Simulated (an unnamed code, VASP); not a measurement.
# Cross-check of Sb between VASP and the unnamed code, part 2 of 2

Wanted: the spread between two codes on one cell, functional and k mesh. Of the first pair: The structure shown is the start of the unnamed-code relaxation below; VASP solves that cell, so the two are compared at the walk's first step.

VASP 6.6.1 and the unnamed code.

So far: Set-up; the unnamed code: relaxation, LDA; VASP: single point, LDA, start cell, pair 1.

## (3) VASP: single point, LDA, start cell, pair 1 (continued)

Level of this step: LDA; plane waves and PAW (Sb) (VASP).

Numbers of over 12 decimals in the logs are rounded to 6 here.

OUTCAR, selected parts (step 3):

```text
ion  position               nearest neighbor table
   1  0.333  0.667  0.300-   2 2.89   2 2.89   2 2.89
   2  0.667  0.333  0.239-   1 2.89   1 2.89   1 2.89

  LATTYP: Found a hexagonal cell.
 ALAT       =     4.1199970000
 C/A-ratio  =     6.5728149802

 Subroutine GETGRP returns: Found 12 space group operations
 (whereof  6 operations were pure point group operations)

The static configuration has the point symmetry C_3v.
 The point group associated with its full space group is D_3d.

 Found      7 irreducible k-points:

   k-points           NKPTS =      7   k-points in BZ     NKDIM =      7   number of bands    NBANDS=     11

   dimension x,y,z NGX =    28 NGY =   28 NGZ =  180
   dimension x,y,z NGXF=    56 NGYF=   56 NGZF=  360

   ENCUT  =  400.0 eV  29.40 Ry    5.42 a.u.   6.72  6.72 44.16*2*pi/ulx,y,z

   NELECT =      10.0000    total number of electrons

 k-points in reciprocal lattice and weights: Automatic mesh
   0.00000000  0.00000000  0.00000000       0.028
   0.16666667 -0.00000000  0.00000000       0.167
   0.33333333 -0.00000000  0.00000000       0.167
   0.50000000  0.00000000  0.00000000       0.083
   0.16666667  0.16666667  0.00000000       0.167
   0.33333333  0.16666667  0.00000000       0.333
   0.33333333  0.33333333  0.00000000       0.056

 dipolmoment           0.000000      0.000000      0.000000 electrons x Angstroem

 average (electrostatic) potential at core
       1 -96.3954       2 -96.3954

 E-fermi :  -2.7241

 k-point     1 :       0.0000    0.0000    0.0000
  band No.  band energies     occupation
      1     -14.6336      2.00000
      2      -9.6695      2.00000
      3      -3.9150      2.00000
      4      -3.3402      2.00000
      5      -3.3402      2.00000
      6      -1.8812      0.00000
      7      -0.5729      0.00000
      8      -0.5729      0.00000
      9       1.1558      0.00000
     10       1.4622      0.00000
    ...

 k-point     2 :       0.1667   -0.0000    0.0000
  band No.  band energies     occupation
      1     -14.3427      2.00000
      2      -9.7007      2.00000
      3      -5.1321      2.00000
      4      -3.8818      2.00000
      5      -3.8143      2.00000
      6      -1.6161      0.00000
      7      -0.1230      0.00000
      8      -0.0971      0.00000
      9       1.4777      0.00000
     10       1.7694      0.00000
    ...

 k-point     3 :       0.3333   -0.0000    0.0000
  band No.  band energies     occupation
      1     -13.5246      2.00000
      2     -10.2764      2.00000
      3      -6.3234      2.00000
      4      -4.6029      2.00000
      5      -4.1377      2.00000
      6      -2.1079      0.00000
      7      -0.3093      0.00000
      8       0.2021      0.00000
      9       2.1300      0.00000
     10       2.2425      0.00000
    ...

  Total       -1.2170708     -1.2170707     -0.6613532      0.0000002      0.0000000      0.0000000
  in kB       -4.8983937     -4.8983935     -2.6617747      0.0000007      0.0000000      0.0000000
  external PRESSURE =      -4.1528539 kB  Pullay stress =       0.0000000 kB

  energy-cutoff  :      400.00
  volume of cell :      398.08
      direct lattice vectors                 reciprocal lattice vectors
     4.119997000  0.000000000  0.000000000     0.242718623  0.140133699  0.000000000
    -2.059999000  3.568022000  0.000000000     0.000000000  0.280267330  0.000000000
     0.000000000  0.000000000 27.079978000     0.000000000  0.000000000  0.036927652

 POSITION                                       TOTAL-FORCE (eV/Angst)
 -----------------------------------------------------------------------------------
      0.00000      2.37868      8.11999         0.000000     -0.000000     -0.400090
      2.06000      1.18934      6.48001         0.000000      0.000000      0.400090
 -----------------------------------------------------------------------------------
    total drift:                               -0.000180     -0.000183      0.000059

  FREE ENERGIE OF THE ION-ELECTRON SYSTEM (eV)
  ---------------------------------------------------
  free  energy   TOTEN  =        -9.0743410003 eV

  energy  without entropy=       -9.0743410003  energy(sigma->0) =       -9.07434100

 vacuum level on the upper side and lower side of the slab         1.751         1.751

 total charge
# of ion       s       p       d       tot
------------------------------------------
    1        1.221   1.170   0.027   2.418
    2        1.221   1.170   0.027   2.418
--------------------------------------------------
tot          2.441   2.341   0.055   4.837

[... 3 further parts left out ...]
```

The run ends at a pressure of -0.42 GPa, with forces up to 0.40 eV/Å.

## (4) Differences

Known differences besides the potentials themselves: the two LDA forms differ slightly; the unnamed code cuts the interaction across the vacuum, VASP repeats the sheet with a dipole correction (LDIPOL); the data sets hold 30 valence electrons in the unnamed code (on its NC files) and 10 in VASP; VASP's log shows a relativistic correction to its local exchange, the unnamed code's none; the unnamed code takes its cutoff from its data sets, VASP runs at 400 eV. Total energies have different zeros and are not compared.

Forces (eV/Å; atoms numbered as in POSCAR):

```tsv
atom	unnamed code x, y, z	VASP x, y, z
Sb1	0.000, 0.000, -0.500	0.000, 0.000, -0.400
Sb2	0.000, 0.000, 0.500	0.000, 0.000, 0.400
```

The forces differ by 58 meV/Å r.m.s., which is 24.9 % of the r.m.s. force of 0.231 eV/Å (both taken over all components). Where the cell holds vacuum, a pressure given here is an average over it and none of the material.

## (5) Further runs

Further runs change the set-up of one program: the unnamed code's method, potentials or start, or VASP's data sets, cutoff or form of LDA. The table gives that difference for each run.

```tsv
run	r.m.s. force difference (meV/Å)
as above	58
VASP with the data sets Sb_d_GW	3.5
```

## (6) the unnamed code: relaxation, LDA

This run makes the geometry at which the two programs are then compared.

The structure compared here is the end of the unnamed-code relaxation.

This is the run of step 2 again, met here at its other cell.

## (7) VASP: single point, LDA, relaxed cell, pair 2

The same cell, functional (in two slightly different forms), mesh and smearing now go to VASP, with its own data sets.

File INCAR:

```
SYSTEM = Sb
PREC = Accurate
ENCUT = 400
EDIFF = 1E-06
NELM = 120
ISMEAR = 0
SIGMA = 0.02
LREAL = .FALSE.
ALGO = Normal
GGA = CA
NBANDS = 11
LORBIT = 11
LWAVE = .FALSE.
LCHARG = .FALSE.
ISIF = 2
LDIPOL = .TRUE.
IDIPOL = 3
DIPOL = 0.5 0.5 0.27
LVHAR = .TRUE.
LASPH = .TRUE.
GGA_COMPAT = .FALSE.
EFERMI = MIDGAP
NELMDL = -8
KPAR = 2
```

File POSCAR:

```
Sb
1.0
    4.0204749431      0.0000000000      0.0000000000
   -2.0102374716      3.4818334360      0.0000000000
    0.0000000000      0.0000000000     27.0799776000
Sb
2
Direct
    0.3333333333      0.6666666667      0.2994711507
    0.6666666667      0.3333333333      0.2396725744
```

File KPOINTS:

```
Automatic mesh
0
Gamma
6 6 1
0 0 0
```

Potentials, in the order of the species: Sb (LDA family, release 64).

Command:

```sh
> mpirun -np 2 vasp_std
```

What it wrote:

```text
[... set-up lines as in an earlier step ...]
 entering main loop
       N       E                     dE             d eps       ncg     rms          rms(c)
DAV:   1     0.548232180338E+02    0.54823E+02   -0.23755E+03   154   0.470E+02
DAV:   2    -0.484250012423E+01   -0.59666E+02   -0.54224E+02   242   0.814E+01
DAV:   3    -0.913733145892E+01   -0.42948E+01   -0.42862E+01   227   0.319E+01
DAV:   4    -0.918936778918E+01   -0.52036E-01   -0.52024E-01   190   0.416E+00
[...]
DAV:  20    -0.910590390588E+01   -0.44372E-05   -0.88024E-08   166   0.727E-04    0.118E-04
DAV:  21    -0.910590641487E+01   -0.25090E-05   -0.70106E-08   144   0.553E-04    0.104E-04
DAV:  22    -0.910590706601E+01   -0.65114E-06   -0.12032E-08   151   0.248E-04
   1 F= -.91059071E+01 E0= -.91059071E+01  d E =0.000000E+00
```

Hardware: 2 MPI ranks of Intel Xeon Platinum 8259CL at 2.50GHz (Skylake/Cascade Lake), shared host.

OUTCAR, selected parts (step 7):

```text
  Total        0.0724154      0.0724154      0.2064102     -0.0000000     -0.0000000      0.0000000
  in kB        0.3060608      0.3060608      0.8723848     -0.0000000     -0.0000000      0.0000000
  external PRESSURE =       0.4948355 kB  Pullay stress =       0.0000000 kB

 POSITION                                       TOTAL-FORCE (eV/Angst)
 -----------------------------------------------------------------------------------
     -0.00000      2.32122      8.10967         0.000000      0.000000      0.131011
      2.01024      1.16061      6.49033         0.000000     -0.000000     -0.131011
 -----------------------------------------------------------------------------------
    total drift:                               -0.000000      0.000000      0.000003

  FREE ENERGIE OF THE ION-ELECTRON SYSTEM (eV)
  ---------------------------------------------------
  free  energy   TOTEN  =        -9.1059070660 eV

  energy  without entropy=       -9.1059070660  energy(sigma->0) =       -9.10590707

[... 1 part as in an earlier step ...]

[... 2 further parts left out ...]
[key lines of the parts left out:]
E-fermi :  -2.5988
```

The run ends at a pressure of 0.05 GPa, with forces up to 0.13 eV/Å.

## (8) Side by side

What differs besides the data sets and the points named for the pairs above, as far as they apply: the data sets hold 30 valence electrons in the unnamed code (on its NC files) and 10 in VASP. Total energies have different zeros and are not compared.

The two programs side by side:

```tsv
quantity	unnamed code	VASP	difference
gap on the k mesh (eV)	1.130	1.148	-0.018
```

Forces (eV/Å; atoms numbered as in POSCAR):

```tsv
atom	unnamed code x, y, z	VASP x, y, z
Sb1	0.000, 0.000, 0.002	0.000, 0.000, 0.131
Sb2	0.000, 0.000, -0.002	0.000, 0.000, -0.131
```

The forces differ by 74 meV/Å r.m.s., where the r.m.s. force is 0.001 eV/Å in the unnamed code and 0.076 eV/Å in VASP: the atoms lie near their places of rest in the unnamed code, so a percentage would say little (all taken over all components). A gap on the mesh is an upper bound, since the band edges may lie between its points. Where the cell holds vacuum, a pressure given here is an average over it and none of the material.

## (9) Results

| Item | Value |
| --- | --- |
| r.m.s. force difference (single point, LDA, start cell, pair 1) | 25 % of the r.m.s. force |
| r.m.s. force difference (single point, LDA, relaxed cell, pair 2) | 74 meV/Å |

What this shows: The r.m.s. force difference is 25 % of the r.m.s. force (single point, LDA, start cell, pair 1), beyond the 3 % picked in this series as the mark of a large difference. The data sets hold unlike numbers of valence electrons (30 in the unnamed code and 10 in VASP), so part of the differences may come from the potentials. Single point, LDA, start cell, pair 1, VASP with the data sets Sb_d_GW: r.m.s. force difference goes from 58 to 3.5 meV/Å. What causes the difference of the single point, LDA, relaxed cell, pair 2 pair stays open here. How closely two codes agree says nothing of how well the functional describes the real material.

[Lines on the potential files, build, host, timing and source positions are cut from VASP's logs without a mark.]

[Logs are printed without paths, hosts, clocks, repeated set-up lines and the standing remarks that a program may print on its own settings, such as how far it seeks lower states.]

[Hosts, paths, dates, database ids (printed as entryN), source tags and the programs' standing remarks are cut or masked in the printed files.]
